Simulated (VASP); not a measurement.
# SrMg3O4 (P4/mmm) in VASP: further runs

SrMg3O4 is run at these levels: PBEsol; tasks: single point.

Program: VASP 6.6.1. These are calculated values, not measurements. Logs are shortened: lines on timing, memory, paths and dates and some standing lists are left out, and cuts for length are marked.

## 1. The cell of the first run

The structure is tetragonal, space group P4/mmm (No. 123). The conventional cell has a = 3.259 Å, b = 3.259 Å, c = 8.875 Å, α = 90.00°, β = 90.00°, γ = 90.00°. Sr (site symmetry 4/mmm) has 6 O at 2.30 to 2.44 Å within 3.0 Å. Mg (site symmetry 4mm) has 6 O at 2.03 to 2.41 Å within 2.7 Å. Mg (site symmetry 4/mmm) has 6 O at 2.00 to 2.30 Å within 2.7 Å. O (site symmetry 4mm) has 5 Mg at 2.00 to 2.30 Å and 1 Sr at 2.44 Å within 2.7 Å. O (site symmetry 4/mmm) has 4 Sr at 2.30 Å and 2 Mg at 2.41 Å within 3.0 Å. O (site symmetry 4/mmm) has 6 Mg at 2.03 to 2.30 Å within 2.7 Å.

## 2. Single point, PBEsol

Contents of INCAR:

```
SYSTEM = SrMg3O4
PREC = Accurate
ENCUT = 600
EDIFF = 1E-6
ISMEAR = 0
SIGMA = 0.05
LREAL = .False.
LASPH = .True.
NELM = 120
ALGO = Normal
ISIF = 2
LWAVE = .False.
LCHARG = .False.
GGA = PS
NBANDS = 42
GGA_COMPAT = .False.
```

Contents of KPOINTS:

```
Automatic mesh
0
Gamma
  8 8 4
  0 0 0
```

Contents of POSCAR:

```
SrMg3O4
1.0
    3.2586270012      0.0000000000      0.0000000000
    0.0000000000      3.2586270012      0.0000000000
    0.0000000000      0.0000000000      8.8752272716
Sr Mg O
1 3 4
Direct
    0.0000000000      0.0000000000      0.0000000000
    0.5000000000      0.5000000000      0.7281965520
    0.0000000000      0.0000000000      0.5000000000
    0.5000000000      0.5000000000      0.2718034480
    0.0000000000      0.0000000000      0.2745718602
    0.5000000000      0.5000000000      0.0000000000
    0.0000000000      0.0000000000      0.7254281398
    0.5000000000      0.5000000000      0.5000000000
```

Potentials or basis: VASP PAW PBE potentials, release 64 (Sr_sv, Mg_sv, O).

Launch:

```bash
> cat potpaw_PBE.64/Sr_sv/POTCAR potpaw_PBE.64/Mg_sv/POTCAR potpaw_PBE.64/O/POTCAR > POTCAR
> mpirun -np 1 vasp_std > vasp.out
```

OUTCAR:

```text
SYSTEM = SrMg3O4
   PREC = Accurate
   ENCUT = 600
   EDIFF = 1E-6
   ISMEAR = 0
   LREAL = .False.
   LASPH = .True.
   NELM = 120
   ISIF = 2
   GGA = PS

 ion  position               nearest neighbor table
   1  0.000  0.000  0.000-   6 2.30   6 2.30   6 2.30   6 2.30   7 2.44   5 2.44   4 3.34   4 3.34
                             2 3.34   4 3.34   2 3.34   2 3.34   4 3.34   2 3.34
   2  0.500  0.500  0.728-   8 2.03   1 3.34   1 3.34   1 3.34   1 3.34
   3  0.000  0.000  0.500-   5 2.00   7 2.00
   4  0.500  0.500  0.272-   8 2.03   1 3.34   1 3.34   1 3.34   1 3.34
   5  0.000  0.000  0.275-   3 2.00   1 2.44
   6  0.500  0.500  0.000-   1 2.30   1 2.30   1 2.30   1 2.30
   7  0.000  0.000  0.725-   3 2.00   1 2.44
   8  0.500  0.500  0.500-   2 2.03   4 2.03

  LATTYP: Found a simple tetragonal cell.
 ALAT       =     3.2586270012
 C/A-ratio  =     2.7236094430

  Lattice vectors:

 A1 = (   3.2586270012,   0.0000000000,   0.0000000000)
 A2 = (   0.0000000000,   3.2586270012,   0.0000000000)
 A3 = (   0.0000000000,   0.0000000000,   8.8752272716)

Analysis of symmetry for initial positions (statically):
=====================================================================
 Subroutine PRICEL returns:
 Original cell was already a primitive cell.

 Routine SETGRP: Setting up the symmetry group for a
 simple tetragonal supercell.

 Subroutine GETGRP returns: Found 16 space group operations
 (whereof 16 operations were pure point group operations)
 out of a pool of 16 trial point group operations.

The static configuration has the point symmetry D_4h.

Analysis of symmetry for dynamics (positions and initial velocities):
=====================================================================
 Subroutine PRICEL returns:
 Original cell was already a primitive cell.

 Routine SETGRP: Setting up the symmetry group for a
 simple tetragonal supercell.

 Subroutine GETGRP returns: Found 16 space group operations
 (whereof 16 operations were pure point group operations)
 out of a pool of 16 trial point group operations.

The dynamic configuration has the point symmetry D_4h.

 Subroutine INISYM returns: Found 16 space group operations
 (whereof 16 operations are pure point group operations),
 and found     1 'primitive' translations

----------------------------------------------------------------------------------------
[... 110 lines left out ...]
   NFREE  =      0    steps in history (QN), initial steepest desc. (CG)
   ISIF   =      2    stress and relaxation
   ISYM   =      2    0-nonsym 1-usesym 2-fastsym
   POTIM  = 0.5000    time-step for ionic-motion
   TEBEG  =    0.0;   TEEND  =   0.0 temperature during run
   PSTRESS=    0.0 pullay stress
   NELECT =      64.0000    total number of electrons
   NUPDOWN=      -1.0000    fix difference up-down
   EMIN   =  10.00;   EMAX   =-10.00  energy-range for DOS
   EFERMI =   0.00;   METHOD = LEGACY
   ISMEAR =     0;   SIGMA  =   0.05  broadening in eV -4-tet -1-fermi 0-gaus
   EFERMI_NEDOS =   21; number of points for ismear=-14 and -15
   IALGO  =     38    algorithm
   IMIX   =      4    mixing-type and parameters
     AMIX     =   0.40;   BMIX     =  1.00
     AMIX_MAG =   1.60;   BMIX_MAG =  1.00
  volume/ion in A,a.u.               =      11.78        79.50
  Fermi-wavevector in a.u.,A,eV,Ry     =   1.438971  2.719260 28.172715  2.070636
  Thomas-Fermi vector in A             =   2.557878
   LORBIT       =      0    0 simple, 1 ext, 2 COOP (PROOUT), +10 PAW based schemes
   GGA     = PS    functional components
   LHFCALC =     F    Hartree Fock is set to
   AEXX    =    0.0000 exact exchange contribution
   IVDW    =     0    specifies the selected vdW correction
   LEPSILON=     F    determine dielectric tensor
   LRPA    =     F    only Hartree local field effects (RPA)
 non-spin polarized calculation
 Gauss-broadening in eV      SIGMA  =   0.05
  energy-cutoff  :      600.00
  volume of cell :       94.24
 maximum number of plane-waves:      3183
 NGX is ok and might be reduce to    28
   NGX = 13   NGY = 13   NGZ = 35

 number of electron      63.9999982 magnetization

 Free energy of the ion-electron system (eV)
  ---------------------------------------------------
  ext. energy  EPLUGINS =         0.00000000
  ---------------------------------------------------
  free energy    TOTEN  =       -48.14070900 eV

  energy without entropy =      -48.14070900  energy(sigma->0) =      -48.14070900

 E-fermi :   3.2989     XC(G=0): -10.8938

 val. band max:        2.8435198715   @ k =   0.5000   0.5000   0.0000
 cond. band min:       5.0204486839   @ k =   0.0000   0.0000   0.0000
 fundamental gap:      2.1769288125
 Fermi energy:         3.2988681963

 k-point     1 :       0.0000    0.0000    0.0000
  band No.  band energies     occupation
      1     -71.0089      2.00000
      2     -71.0088      2.00000
      3     -70.2252      2.00000
      4     -37.9656      2.00000
      5     -37.9656      2.00000
      6     -37.9653      2.00000
[... 1069 lines left out ...]
     41      13.5933      0.00000
     42      13.7651      0.00000

 [... further k-points ...]

------------------------ aborting loop because EDIFF is reached ----------------------------------------

  FORCE on cell =-STRESS in cart. coord.  units (eV):
  Direction    XX          YY          ZZ          XY          YZ          ZX
  --------------------------------------------------------------------------------------
  -------------------------------------------------------------------------------------
  Total        0.2458957      0.2458957      0.1620193      0.0000000      0.0000000     -0.0000000
  in kB        4.1803502      4.1803502      2.7544095      0.0000000      0.0000000     -0.0000000
  external PRESSURE =       3.7050366 kB  Pullay stress =       0.0000000 kB

 VOLUME and BASIS-vectors are now :
 -----------------------------------------------------------------------------
  energy-cutoff  :      600.00
  volume of cell :       94.24
      direct lattice vectors                 reciprocal lattice vectors
     3.258627001  0.000000000  0.000000000     0.306877712  0.000000000  0.000000000
     0.000000000  3.258627001  0.000000000     0.000000000  0.306877712  0.000000000
     0.000000000  0.000000000  8.875227272     0.000000000  0.000000000  0.112673171

 POSITION                                       TOTAL-FORCE (eV/Angst)
 -----------------------------------------------------------------------------------
      0.00000      0.00000      0.00000         0.000000      0.000000     -0.000000
      1.62931      1.62931      6.46291         0.000000     -0.000000      0.019499
      0.00000      0.00000      4.43761         0.000000      0.000000     -0.000000
      1.62931      1.62931      2.41232         0.000000     -0.000000     -0.019499
      0.00000      0.00000      2.43689         0.000000      0.000000      0.017773
      1.62931      1.62931      0.00000         0.000000      0.000000     -0.000000
      0.00000      0.00000      6.43834        -0.000000      0.000000     -0.017773
      1.62931      1.62931      4.43761         0.000000      0.000000     -0.000000
 -----------------------------------------------------------------------------------
    total drift:                                0.000000      0.000000      0.000000

  FREE ENERGIE OF THE ION-ELECTRON SYSTEM (eV)
  ---------------------------------------------------
  free  energy   TOTEN  =       -48.1407090018 eV

  energy  without entropy=      -48.1407090018  energy(sigma->0) =      -48.14070900
```

Run time: 4.2 min. Hardware: 1 thread of Intel Xeon Platinum 8259CL at 2.50GHz (Skylake/Cascade Lake), shared host; peak memory 0.34 GiB.

What came out:

```
Free energy            : -48.1407 eV
Pressure               : 0.4 GPa
Largest force          : 0.019 eV/Å
Band gap on the k mesh : 2.18 eV (least direct gap 2.45 eV)
```

Forces in eV/Å, atoms in the order of the input:
```
Sr   0.000  0.000  0.000
Mg   0.000  0.000  0.019
Mg   0.000  0.000  0.000
Mg   0.000  0.000 -0.019
O    0.000  0.000  0.018
O    0.000  0.000  0.000
O    0.000  0.000 -0.018
O    0.000  0.000  0.000
```

Caveat: the cutoff is under 1.25 times the usual one of these potentials, so pressure, stress and relaxed cells hold a basis-set (Pulay) error; the PAW data sets were made with another functional, which shifts forces and pressure a little.

## 3. Single point, PBEsol

Changes to INCAR since step 2:

```diff
@@ -2,6 +2,6 @@
 PREC = Accurate
-ENCUT = 600
+ENCUT = 750
 EDIFF = 1E-6
 ISMEAR = 0
-SIGMA = 0.05
+SIGMA = 0.02
 LREAL = .False.
```

KPOINTS is that of step 2.

POSCAR is that of step 2.

Potentials or basis: VASP PAW PBE potentials, release 64 (Sr_sv, Mg_sv, O).

Launch:

```bash
> cat potpaw_PBE.64/Sr_sv/POTCAR potpaw_PBE.64/Mg_sv/POTCAR potpaw_PBE.64/O/POTCAR > POTCAR
> mpirun -np 1 vasp_std > vasp.out
```

Run time: 6.4 min. Hardware: 1 thread of AMD EPYC 7R43 (Zen 3), shared host; peak memory 0.38 GiB.

It converged, with:

| Item | Value |
| --- | --- |
| Free energy | -48.1131 eV |
| Pressure | 0.2 GPa |
| Largest force | 0.026 eV/Å |
| Band gap on the k mesh | 2.17 eV (least direct gap 2.45 eV) |

Forces on the atoms (eV/Å):
```
Sr   0.000  0.000  0.000
Mg   0.000  0.000  0.014
Mg   0.000  0.000  0.000
Mg   0.000  0.000 -0.014
O    0.000  0.000  0.026
O    0.000  0.000  0.000
O    0.000  0.000 -0.026
O    0.000  0.000  0.000
```

Stress tensor (GPa, compression positive):
```
0.29 0.00 0.00
0.00 0.29 0.00
0.00 0.00 0.10
```

Levels at points of the mesh, in eV from the valence-band top:
```csv
k point,band 30,band 31,band 32,band 33,band 34,band 35
"(0.00, 0.00, 0.00)",-1.11,-0.28,-0.28,2.17,3.84,4.87
"(0.50, 0.00, 0.00)",-1.63,-1.60,-1.55,5.83,6.17,6.32
"(0.50, 0.50, 0.00)",-1.58,0.00,0.00,4.70,4.70,6.12
"(0.00, 0.00, 0.50)",-1.15,-0.28,-0.28,3.29,3.38,3.85
"(0.50, 0.00, 0.50)",-1.63,-1.60,-1.32,5.80,6.09,6.33
"(0.50, 0.50, 0.50)",-1.94,-0.01,-0.01,4.83,4.83,6.61
```

Caveat: the PAW data sets were made with another functional, which shifts forces and pressure a little.

Refining the calculation:

A setting needs another look in one of the VASP runs behind these results (SrMg3O4, PBEsol, 8×8×4 mesh, Sr_sv Mg_sv). ENCUT = 600 eV leaves little margin over the default cutoff (ENMAX) of the Mg_sv potential. An incomplete basis shows most in the stress, where it acts as a false pressure (Pulay stress), and so also in a relaxed cell. The usual choice for stresses is about 1.3 times the largest ENMAX.

So the calculation was run again with this line in the INCAR, and nothing else changed:

```
ENCUT = 650
```

|  | first run | second run |
| --- | --- | --- |
| pressure (GPa) | 0.37 | 0.15 |
| gap on the k mesh (eV) | 2.18 | 2.18 |
| largest force on an atom (eV/Å) | 0.019 | 0.020 |

With the change the pressure falls by 0.22 GPa. As far as this setting goes, the second run's values are the better ones. The other settings and the input cell are as before, and weren't tested.

Both runs used VASP 6.6.1, the later one in a build with local bug fixes that don't change this comparison. The second took 171 s on one core of an Intel Xeon 6975P-C, on a shared host.
